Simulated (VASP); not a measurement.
# PbSe (Clausthalite) (Fm-3m) in VASP: notebook, part 2 of 2

VASP 6.6.1.

## 4. Relaxation of cell and atoms, PBE-EpsX

Contents of POSCAR:

```
PbSe
1.0
    0.0000000000      3.0606500000      3.0606500000
    3.0606500000      0.0000000000      3.0606500000
    3.0606500000      3.0606500000      0.0000000000
Pb Se
1 1
Direct
    0.0000000000      0.0000000000      0.0000000000
    0.5000000000      0.5000000000      0.5000000000
```

Contents of INCAR.step1:

```
SYSTEM = PbSe
ALGO = Normal
EDIFF = 1E-8
ENCUT = 600
GGA = PE
ISMEAR = -1
LASPH = .True.
LCHARG = .False.
LEPSILON = .True.
LREAL = .False.
LWAVE = .False.
NELM = 80
PREC = Accurate
SIGMA = 0.05
```

Contents of KPOINTS.step1:

```
Automatic mesh
0
G
  8 8 8
  0 0 0
```

Contents of INCAR.step2:

```
SYSTEM = PbSe
ALGO = Normal
EDIFF = 1E-5
ENCUT = 600
GGA = PE
ISMEAR = -1
LASPH = .True.
LCHARG = .False.
LREAL = .False.
LWAVE = .True.
NELM = 80
PREC = Accurate
SIGMA = 0.05
```

Contents of KPOINTS.step2:

```
k-points
0
Gamma
  4 4 4
  0 0 0
```

Contents of INCAR.step3:

```
SYSTEM = PbSe
AEXX = 0.0331
ALGO = Normal
EDIFF = 1E-6
EDIFFG = -0.01
ENCUT = 600
GGA = PE
IBRION = 2
ISIF = 3
ISMEAR = -1
ISTART = 1
LASPH = .True.
LCHARG = .False.
LHFCALC = .True.
LREAL = .False.
LWAVE = .False.
NELM = 80
NSW = 60
PREC = Accurate
PRECFOCK = Fast
SIGMA = 0.05
```

Contents of KPOINTS.step3:

```
k-points
0
Gamma
  4 4 4
  0 0 0
```

Potentials or basis: VASP PAW PBE potentials, release 64 (Pb_d, Se).

Run with:

```console
$ cat potpaw_PBE.64/Pb_d/POTCAR potpaw_PBE.64/Se/POTCAR > POTCAR
$ cp INCAR.step1 INCAR
$ cp KPOINTS.step1 KPOINTS
$ mpirun -np 1 vasp_std > vasp.out
$ cp INCAR.step2 INCAR
$ cp KPOINTS.step2 KPOINTS
$ mpirun -np 1 vasp_std > vasp.out
$ cp INCAR.step3 INCAR
$ cp KPOINTS.step3 KPOINTS
$ mpirun -np 1 vasp_std > vasp.out
```

OUTCAR:

```text
SYSTEM = PbSe
   AEXX = 0.0331
   EDIFF = 1E-6
   EDIFFG = -0.01
   ENCUT = 600
   GGA = PE
   IBRION = 2
   ISIF = 3
   ISMEAR = -1
   ISTART = 1
   LASPH = .True.
   LHFCALC = .True.
   LREAL = .False.
   NELM = 80
   NSW = 60
   PREC = Accurate
   PRECFOCK = Fast

 ion  position               nearest neighbor table
   1  0.000  0.000  0.000-   2 3.06   2 3.06   2 3.06   2 3.06   2 3.06   2 3.06
   2  0.500  0.500  0.500-   1 3.06   1 3.06   1 3.06   1 3.06   1 3.06   1 3.06

  LATTYP: Found a face centered cubic cell.
 ALAT       =     6.1213000000

  Lattice vectors:

 A1 = (   0.0000000000,   3.0606500000,   3.0606500000)
 A2 = (   3.0606500000,   0.0000000000,   3.0606500000)
 A3 = (   3.0606500000,   3.0606500000,   0.0000000000)

Analysis of symmetry for initial positions (statically):
=====================================================================
 Subroutine PRICEL returns:
 Original cell was already a primitive cell.

 Routine SETGRP: Setting up the symmetry group for a
 face centered cubic supercell.

 Subroutine GETGRP returns: Found 48 space group operations
 (whereof 48 operations were pure point group operations)
 out of a pool of 48 trial point group operations.

The static configuration has the point symmetry O_h .

Analysis of symmetry for dynamics (positions and initial velocities):
[... 147 lines left out ...]
  ext. energy  EPLUGINS =         0.00000000
  ---------------------------------------------------
  free energy    TOTEN  =        -8.50491072 eV

  energy without entropy =       -8.50398915  energy(sigma->0) =       -8.50444993

 E-fermi :   5.1994     XC(G=0):  -9.2708

 val. band max:        4.9867446435   @ k =   0.5000   0.0000   0.0000
 cond. band min:       5.4120990646   @ k =   0.5000   0.0000   0.0000
 fundamental gap:      0.4253544211
 Fermi energy:         5.1994218694

 k-point     1 :       0.0000    0.0000    0.0000
  band No.  band energies     occupation
      1     -12.0992      2.00000
      2     -12.0992      2.00000
      3     -12.0992      2.00000
      4     -12.0970      2.00000
      5     -12.0970      2.00000
      6      -8.8149      2.00000
      7      -1.3770      2.00000
      8       3.0586      2.00000
      9       3.0586      2.00000
     10       3.0586      2.00000
     11       9.8928      0.00000
     12       9.8928      0.00000
     13       9.8928      0.00000
     14      11.6775      0.00000
[... 224 lines left out ...]
--------------------------------------- Ionic step        4  -------------------------------------------

 number of electron      20.0000002 magnetization

 Free energy of the ion-electron system (eV)
  ---------------------------------------------------
  ext. energy  EPLUGINS =         0.00000000
  ---------------------------------------------------
  free energy    TOTEN  =        -8.52216971 eV

  energy without entropy =       -8.52187423  energy(sigma->0) =       -8.52202197

 E-fermi :   4.7167     XC(G=0):  -9.0799

 val. band max:        4.4349647140   @ k =   0.5000   0.0000   0.0000
 cond. band min:       4.9983407284   @ k =   0.5000   0.0000   0.0000
 fundamental gap:      0.5633760143
 Fermi energy:         4.7166528385

 k-point     1 :       0.0000    0.0000    0.0000
  band No.  band energies     occupation
      1     -12.5525      2.00000
      2     -12.5525      2.00000
      3     -12.5525      2.00000
      4     -12.5480      2.00000
      5     -12.5480      2.00000
      6      -8.9748      2.00000
      7      -1.9626      2.00000
      8       2.7352      2.00000
      9       2.7352      2.00000
     10       2.7352      2.00000
     11       9.2774      0.00000
     12       9.2774      0.00000
     13       9.2774      0.00000
     14      11.2512      0.00000
[... 146 lines left out ...]
  FREE ENERGIE OF THE ION-ELECTRON SYSTEM (eV)
  ---------------------------------------------------
  free  energy   TOTEN  =        -8.5221697113 eV

  energy  without entropy=       -8.5218742307  energy(sigma->0) =       -8.52202197

 reached required accuracy - stopping structural energy minimisation
```

It took 31 min on 1 thread of Intel Xeon Platinum 8375C at 2.90GHz (Ice Lake), shared host; peak memory 0.35 GiB.

Results:

```yaml
Free_energy: -8.5222 eV
Relaxed_volume: 29.92 Å³/atom
Relaxed_cell: a = 4.390 Å, b = 4.390 Å, c = 4.390 Å, α = 60.00°, β = 60.00°, γ = 60.00°
Space_group_after_relaxing_to_0.05_Å: Fm-3m (No. 225)
Energy_gained_by_relaxing: 8.6 meV/atom
Ionic_steps: 4
Pressure_after_relaxing: 0.0 GPa
Band_gap_on_the_k_mesh: 0.56 eV, direct
```

The path:
| step | energy change (eV) | largest force (eV/Å) | pressure (GPa) | volume (Å³) |
| --- | --- | --- | --- | --- |
| 1 | 0.0000 | 0.0000 | 2.22 | 57.34 |
| 2 | -0.0156 | 0.0000 | -0.48 | 60.71 |
| 3 | -0.0173 | 0.0000 | -0.09 | 59.94 |
| 4 | -0.0173 | 0.0000 | -0.04 | 59.84 |

Final structure:
```xyz
2
Lattice="0.0000 3.1045 3.1045 3.1045 0.0000 3.1045 3.1045 3.1045 0.0000" Properties=species:S:1:pos:R:3 pbc="T T T"
Pb    0.0000    0.0000    0.0000
Se    3.1045    3.1045    3.1045
```

Mean-field levels at points of the mesh, in eV from the valence-band top:
| k point | band 6 | band 7 | band 8 | band 9 | band 10 | band 11 | band 12 | band 13 | band 14 |
| --- | --- | --- | --- | --- | --- | --- | --- | --- | --- |
| (0.00, 0.00, 0.00) | -13.41 | -6.40 | -1.70 | -1.70 | -1.70 | 4.84 | 4.84 | 4.84 | 6.82 |
| (0.50, 0.00, 0.00) | -12.43 | -8.66 | -1.32 | -1.32 | 0.00 | 0.56 | 1.97 | 1.97 | 8.72 |
| (0.50, 0.50, 0.00) | -12.11 | -7.37 | -4.69 | -3.00 | -3.00 | 4.05 | 5.69 | 5.69 | 6.11 |

Caveat: the k mesh is coarse (spacing up to 0.44 Å⁻¹), so the values aren't converged, least of all with exact exchange; the PAW data sets were made with another functional, which shifts forces and pressure a little; spin-orbit coupling is left out, which as a rule narrows the gap of such compounds by several tenths of an eV.

## 5. G0W0 quasiparticle levels, PBE

POSCAR is that of step 4.

Contents of INCAR.step1:

```
  PREC = Accurate
  ENCUT = 500
  EDIFF = 1E-8
  ISMEAR = 0
  SIGMA = 0.01
  LREAL = False
  LASPH = True
  NELM = 60
  ALGO = Normal
  LWAVE = True
  LCHARG = False
  GGA = PE
  KPAR = 4
```

Contents of INCAR.step2:

```
  PREC = Accurate
  ENCUT = 500
  EDIFF = 1E-8
  ISMEAR = 0
  SIGMA = 0.01
  LREAL = False
  LASPH = True
  NELM = 1
  ALGO = Exact
  LWAVE = True
  LCHARG = False
  GGA = PE
  NBANDS = 250
  LOPTICS = True
  ISTART = 1
  KPAR = 4
```

Contents of INCAR.step3:

```
  PREC = Accurate
  ENCUT = 500
  EDIFF = 1E-8
  ISMEAR = 0
  SIGMA = 0.01
  LREAL = False
  LASPH = True
  ALGO = EVGW0
  LWAVE = False
  LCHARG = False
  GGA = PE
  NELMGW = 1
  NBANDS = 250
  ENCUTGW = 150
  NOMEGA = 50
  PRECFOCK = Fast
  ISTART = 1
  NBANDSGW = 19
  KPAR = 4
```

Contents of KPOINTS:

```
Automatic mesh
0
Gamma
  4 4 4
```

Potentials or basis: VASP PAW PBE potentials, release 64 (Pb_d_GW, Se_GW).

Run with:

```console
$ cat potpaw_PBE.64/Pb_d_GW/POTCAR potpaw_PBE.64/Se_GW/POTCAR > POTCAR
$ cp INCAR.step1 INCAR
$ mpirun -np 4 vasp_std > vasp.out
$ cp INCAR.step2 INCAR
$ mpirun -np 4 vasp_std > vasp.out
$ cp INCAR.step3 INCAR
$ mpirun -np 4 vasp_std > vasp.out
```

OUTCAR:

```text
PREC = Accurate
   ENCUT = 500
   EDIFF = 1E-8
   ISMEAR = 0
   LREAL = False
   LASPH = True
   GGA = PE
   NELMGW = 1
   ENCUTGW = 150
   PRECFOCK = Fast
   ISTART = 1

 ion  position               nearest neighbor table
   1  0.000  0.000  0.000-
   2  0.500  0.500  0.500-

  LATTYP: Found a face centered cubic cell.
 ALAT       =     6.1213000000

  Lattice vectors:

 A1 = (   0.0000000000,   3.0606500000,   3.0606500000)
 A2 = (   3.0606500000,   0.0000000000,   3.0606500000)
 A3 = (   3.0606500000,   3.0606500000,   0.0000000000)

Analysis of symmetry for initial positions (statically):
=====================================================================
 Subroutine PRICEL returns:
 Original cell was already a primitive cell.

 Routine SETGRP: Setting up the symmetry group for a
 face centered cubic supercell.

 Subroutine GETGRP returns: Found 48 space group operations
 (whereof 48 operations were pure point group operations)
 out of a pool of 48 trial point group operations.

The static configuration has the point symmetry O_h .

Analysis of symmetry for dynamics (positions and initial velocities):
=====================================================================
 Subroutine PRICEL returns:
 Original cell was already a primitive cell.

 Routine SETGRP: Setting up the symmetry group for a
 face centered cubic supercell.

 Subroutine GETGRP returns: Found 48 space group operations
 (whereof 48 operations were pure point group operations)
 out of a pool of 48 trial point group operations.

The dynamic configuration has the point symmetry O_h .

 Subroutine INISYM returns: Found 48 space group operations
 (whereof 48 operations are pure point group operations),
[... 69 lines left out ...]
 SYSTEM =  unknown system
   PREC   = accura    normal or accurate (medium, high low for compatibility)
   ISTART =      1    job   : 0-new  1-cont  2-samecut
   ICHARG =      0    charge: 1-file 2-atom 10-const
   ISPIN  =      1    spin polarized calculation?
   LNONCOLLINEAR =      F non collinear calculations
   LSORBIT =      F    spin-orbit coupling
   LASPH  =      T    aspherical Exc in radial PAW
   ENCUT  =  500.0 eV  36.75 Ry    6.06 a.u.   7.89  7.89  7.89*2*pi/ulx,y,z
   NELM   =     60;   NELMIN=  2; NELMDL=  0     # of ELM steps
   EDIFF  = 0.1E-07   stopping-criterion for ELM
   LREAL  =      F    real-space projection
   EDIFFG = 0.1E-06   stopping-criterion for IOM
   NSW    =      0    number of steps for IOM
   IBRION =     -1    ionic relax: 0-MD 1-quasi-New 2-CG
   NFREE  =      0    steps in history (QN), initial steepest desc. (CG)
   ISIF   =      0    stress and relaxation
   ISYM   =      3    0-nonsym 1-usesym 2-fastsym
   POTIM  = 0.5000    time-step for ionic-motion
   TEBEG  =    0.0;   TEEND  =   0.0 temperature during run
   PSTRESS=    0.0 pullay stress
   NELECT =      22.0000    total number of electrons
   NUPDOWN=      -1.0000    fix difference up-down
   EMIN   =  10.00;   EMAX   =-10.00  energy-range for DOS
   EFERMI =   0.00;   METHOD = LEGACY
   ISMEAR =     0;   SIGMA  =   0.01  broadening in eV -4-tet -1-fermi 0-gaus
   EFERMI_NEDOS =   21; number of points for ismear=-14 and -15
   IALGO  =     38    algorithm
   IMIX   =      4    mixing-type and parameters
     AMIX     =   0.40;   BMIX     =  1.00
     AMIX_MAG =   1.60;   BMIX_MAG =  1.00
  volume/ion in A,a.u.               =      28.67       193.48
  Fermi-wavevector in a.u.,A,eV,Ry     =   1.189576  2.247972 19.253471  1.415090
  Thomas-Fermi vector in A             =   2.325680
   LORBIT       =      0    0 simple, 1 ext, 2 COOP (PROOUT), +10 PAW based schemes
   GGA     = PE    functional components
   LHFCALC =     T    Hartree Fock is set to
   PRECFOCK=fast      Normal, Fast or Accurate (Low or Medium for compatibility)
   ENCUT4O =  -1.0   cutoff for four orbital integrals eV
   NKREDX  =     1    reduce k-point grid by
   NKREDY  =     1    reduce k-point grid by
   NKREDZ  =     1    reduce k-point grid by
   AEXX    =    1.0000 exact exchange contribution
   HFSCREEN=    0.0000 screening length (either q_TF or 0.3 A-1)
   HFSCREENC=   0.0000 screening length for correlation (either q_TF or 0.3 A-1)
   ENCUTFOCK=  -1.0 apply spherical cutoff to Coloumb kernel
   IVDW    =     0    specifies the selected vdW correction
   LEPSILON=     F    determine dielectric tensor
   LRPA    =     F    only Hartree local field effects (RPA)
   LRPAFORCE           =     F    calculate RPA forces
   ENCUTGW             = 150.0    cutoff for response function in eV
   ENCUTGWSOFT         = 120.0    soft cutoff for Coulomb kernel in GW response function in eV
   ENCUTLF             =  -1.0    cutoff for local field effects
   NELMGW              =     1    number of iterations in solving QP/BSE equation
   NELMHF              =     1    number of iterations in the inner HF iteration
   NKREDLFX            =     1    NKREDLFY  =   1   NKREDLFZ  =   1
 non-spin polarized calculation
 Gauss-broadening in eV      SIGMA  =   0.01
  energy-cutoff  :      500.00
  volume of cell :       57.34
 maximum number of plane-waves:      1475
  NGX = 18; NGY = 18; NGZ = 18
   NGX = 15   NGY = 15   NGZ = 15
 maximum number of plane-waves:       259
 NGX is ok and might be reduce to    18

 QP shifts <psi_nk| G(iteration)W_0 |psi_nk>: iteration 1
 for sc-GW calculations column KS-energies equals QP-energies in previous step
 and V_xc(KS)=  KS-energies - (<T + V_ion + V_H > + <T+V_H+V_ion>^1  + <V_x>^1)

 k-point   1 :       0.0000    0.0000    0.0000
  band No.  KS-energies  QP-energies   sigma(KS)   V_xc(KS)     V^pw_x(r,r')   Z            occupation Imag(sigma)

      1    -136.2763    -163.0582     -28.7819       5.4449     -36.1648       0.7825       2.0000       1.6822
      2     -13.5939     -22.3666     -20.8702      -9.8472     -25.2294       0.7959       2.0000       1.0775
      3     -13.5939     -22.3666     -20.8702      -9.8472     -25.2294       0.7959       2.0000       1.0775
      4     -13.5939     -22.3666     -20.8702      -9.8472     -25.2294       0.7959       2.0000       1.0775
      5     -13.5902     -22.3646     -20.9128      -9.8835     -25.3230       0.7955       2.0000       1.0994
      6     -13.5902     -22.3646     -20.9128      -9.8835     -25.3230       0.7955       2.0000       1.0994
[... 159 lines left out ...]
      5     -13.5814     -22.3655     -20.8842      -9.8493     -25.2429       0.7960       2.0000       1.0770
      6     -13.5487     -22.3573     -20.9351      -9.8597     -25.2896       0.7953       2.0000       1.0710
[... 11 lines left out ...]
     18      15.8527      16.2705      -9.3639      -9.8587      -4.3640       0.8445       0.0000      -1.1651
     19      15.8568      16.5075      -8.5549      -9.3270      -3.5408       0.8427       0.0000      -1.1988
```

OUTCAR.step1:

```text
PREC = Accurate
   ENCUT = 500
   EDIFF = 1E-8
   ISMEAR = 0
   LREAL = False
[... 347 lines left out ...]
      0.00000      0.00000      0.00000        -0.000000     -0.000000     -0.000000
      3.06065      3.06065      3.06065         0.000000      0.000000      0.000000
 -----------------------------------------------------------------------------------
    total drift:                                0.000000     -0.000000     -0.000000

  FREE ENERGIE OF THE ION-ELECTRON SYSTEM (eV)
  ---------------------------------------------------
  free  energy   TOTEN  =        -8.1649567988 eV

  energy  without entropy=       -8.1649567988  energy(sigma->0) =       -8.16495680
```

It took 1.9 min on 4 MPI ranks of Intel Xeon 6975P-C (Granite Rapids), shared host; peak memory 0.65 GiB.

Results:

```
Band gap on the k mesh, mean-field level : 0.29 eV, direct
Quasiparticle gap                        : 1.23 eV
Least direct quasiparticle gap           : 1.23 eV
```

Caveat: the k mesh is coarse (spacing up to 0.44 Å⁻¹), so the values aren't converged; screening cutoff and mesh are small and nothing is extrapolated, so the quasiparticle values aren't converged; spin-orbit coupling is left out, which as a rule narrows the gap of such compounds by several tenths of an eV. A k mesh can miss the band edges.

## 6. For comparison

An earlier run on the cell as given: functional PBEsol; potentials or basis VASP PAW PBE potentials, release 64 (Pb_d, Se); cutoff 520 eV; k mesh 8 × 8 × 8; occupations fermi-dirac, width 0.05 eV; no spin polarisation.

* Pressure: -0.5 GPa
* Band gap on the k mesh: 0.20 eV, direct

## 7. Summary

| task | level | potentials or basis | cell | k mesh | cutoff (eV) | smearing | grid for exact exchange (PRECFOCK) | exchange at q = 0 | share of exact exchange | ladder | GW scheme | mesh quality | gap on the mesh (eV) | pressure (GPa) |
| --- | --- | --- | --- | --- | --- | --- | --- | --- | --- | --- | --- | --- | --- | --- |
| band structure | BLYP | VASP PAW PBE potentials, release 64 (Pb_d, Se) | as given | 8 × 8 × 8 | 520 | fermi-dirac 0.05 eV | - | - | - | - | - | not flagged | 0.39 | - |
| band structure | PW91 | VASP PAW PBE potentials, release 64 (Pb_d, Se) | as given | 8 × 8 × 8 | 520 | fermi-dirac 0.05 eV | - | - | - | - | - | not flagged | 0.27 | 2.4 |
| relaxation of cell and atoms | PBE-EpsX | VASP PAW PBE potentials, release 64 (Pb_d, Se) | relaxed | 4 × 4 × 4 | 600 | fermi-dirac 0.05 eV | Fast | default | 0.0331 | - | - | coarse | 0.56 | 0.0 |
| G0W0 quasiparticle levels | PBE | VASP PAW PBE potentials, release 64 (Pb_d_GW, Se_GW) | as given | 4 × 4 × 4 | 500 | gaussian 0.01 eV | - | - | - | gaps | G0W0 | coarse | - | - |
| single point | PBEsol | VASP PAW PBE potentials, release 64 (Pb_d, Se) | as given | 8 × 8 × 8 | 520 | fermi-dirac 0.05 eV | - | - | - | free | - | not flagged | 0.20 | -0.5 |

Alike in all rows: no spin polarisation.

Caveats: some runs use coarse meshes; spin-orbit coupling is left out, which as a rule narrows the gap of such compounds by several tenths of an eV; the PAW data sets were made with another functional, which shifts forces and pressure a little (some runs); screening cutoff and mesh are small and nothing is extrapolated, so the quasiparticle values aren't converged (some runs).

Total energies depend on the potentials used, so only differences within one code and one set of settings carry meaning.

## 8. Comparison with measurements

Step 2. Against the measured gap of PbSe, 0.28 eV (direct; 300 K; a printed reference work, monograph), the calculated 0.39 eV is off by +0.11 eV. 2 values of this kind are on record (0.15 to 0.28 eV); this one was drawn at random. Spin-orbit coupling on Pb, Se is left out. The value is that of BLYP, without temperature or zero-point motion.

Step 3. Measured gap of PbSe: 0.15 eV (direct; 4.2 K; a printed reference work, monograph). This calculation gives 0.27 eV (+0.12 eV). 2 values of this kind are on record (0.15 to 0.28 eV); this one was drawn at random. Spin-orbit coupling on Pb, Se is left out. The value is that of PW91, without temperature or zero-point motion.

Refining the calculation:

There is a warning in the output of one of the VASP runs behind these results (PbSe, GW on PBE, 4×4×4 mesh):

```
Automatic setting of frequency mesh for GW failed. Frequency mesh
properly not suitable for determining QP energies. Consider
increasing number of kpoints.
```

The frequency grid, with NOMEGA = 50 and OMEGAMAX left to VASP, is too coarse for a Kohn–Sham gap of 0.29 eV. The warning speaks of k-points, but it appears when OMEGAMAX/NOMEGA is more than about half the Kohn–Sham gap, and a denser frequency grid ends it on the same k mesh.

So the calculation was run again with these lines in the INCAR, all else as before:

```
NOMEGA = 240
OMEGAMAX = 30
```

The warning no longer appears. A third run, with NOMEGA = 368, tests whether that is enough.

|  | first run | second run | third run |
| --- | --- | --- | --- |
| quasiparticle gap (eV) | 1.23 | 0.60 | 0.59 |

The coarse grid made the gap 0.63 eV wider than the second run's. Refining further moves it by only 0.01 eV, so about 0.59 eV is the value to keep from these settings. The k mesh, the bands and the response cutoff are unchanged, so this says nothing about their convergence.

All runs used VASP 6.6.1, the later ones in a build with local bug fixes that don't change this comparison. The second took 11 min on one core of an Intel Xeon Platinum 8259CL, on a shared host.
